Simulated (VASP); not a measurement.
Here is a VASP 6.6.1 calculation.

The input INCAR:

```
PREC = Accurate
ENCUT = 600
EDIFF = 1E-8
ISMEAR = -1
SIGMA = 1.0
LREAL = False
LASPH = True
NELM = 80
ALGO = Normal
ISIF = 3
LWAVE = False
LCHARG = False
IBRION = 6
NFREE = 2
POTIM = 0.015
NSW = 1
KPAR = 4
```

KPOINTS

```
regular mesh
0
Gamma
  8 6 10
```

File POSCAR:

```
FeB4
1.0
    4.6806685559      0.0000000000      0.0000000000
    0.0000000000      5.3101460675      0.0000000000
    0.0000000000      0.0000000000      2.8902983019
Fe B
2 8
Direct
    0.0000000000      0.0000000000      0.0000000000
    0.5000000000      0.5000000000      0.5000000000
    0.2472867330      0.3089573948      0.0000000000
    0.7527132670      0.6910426052      0.0000000000
    0.7472867330      0.1910426052      0.5000000000
    0.2527132670      0.8089573948      0.5000000000
    0.3562860435      0.1232183234      0.5000000000
    0.6437139565      0.8767816766      0.5000000000
    0.8562860435      0.3767816766      0.0000000000
    0.1437139565      0.6232183234      0.0000000000
```

Potentials or basis: VASP PAW LDA potentials, release 64 (Fe, B).

Launch:

```bash
$ cat potpaw_LDA.64/Fe/POTCAR potpaw_LDA.64/B/POTCAR > POTCAR
$ mpirun -np 4 vasp_std > vasp.out
```

**Question.** Predict the Voigt bulk modulus.

**Answer.** 263 GPa.

**Question.** Predict the highest phonon frequency at Γ, LO-TO splitting left out.

**Answer.** 852 cm⁻¹.

Clamped-ion elastic tensor (GPa):
```
417 160 110   0   0   0
160 739 132   0   0   0
110 132 429   0   0   0
  0   0   0 198   0   0
  0   0   0   0 156   0
  0   0   0   0   0 235
```

Spin polarisation is off, so any magnetic state and its effect on volume and gap are missing.

The LDA elastic-constant run behind this (10 atoms in its input) needed 34 min of wall time on 4 MPI ranks of Intel Xeon Platinum 8488C (Sapphire Rapids). The host was shared with other jobs.

Refining the calculation:

There is a warning in the output of the VASP run above:

```
Your highest band is occupied at some k-points! Unless you are
performing a calculation for an insulator or semiconductor, without
unoccupied bands, you have included TOO FEW BANDS!! Please increase
the parameter NBANDS in file INCAR to ensure that the highest band
is unoccupied at all k-points. It is always recommended to include
a few unoccupied bands to accelerate the convergence of
molecular-dynamics runs (even for insulators or semiconductors),
since the presence of unoccupied bands improves wavefunction
prediction and helps to suppress 'band-crossings'.
```

With 26 bands the highest one wasn't always empty. A run without an empty band can't tell whether further states should be occupied, and if they should, its results are off.

The run was repeated with this line in the INCAR, and nothing else changed:

```
NBANDS = 37
```

The warning no longer appears.

|  | first run | second run |
| --- | --- | --- |
| highest mode of the calculated cell (cm⁻¹) | 852 | 850 |

Here the values hardly move, which could only be known by checking.

Both runs used VASP 6.6.1, the later one in a build with local bug fixes. The second took 164 min on one core of an Intel Xeon Platinum 8375C, on a shared host.
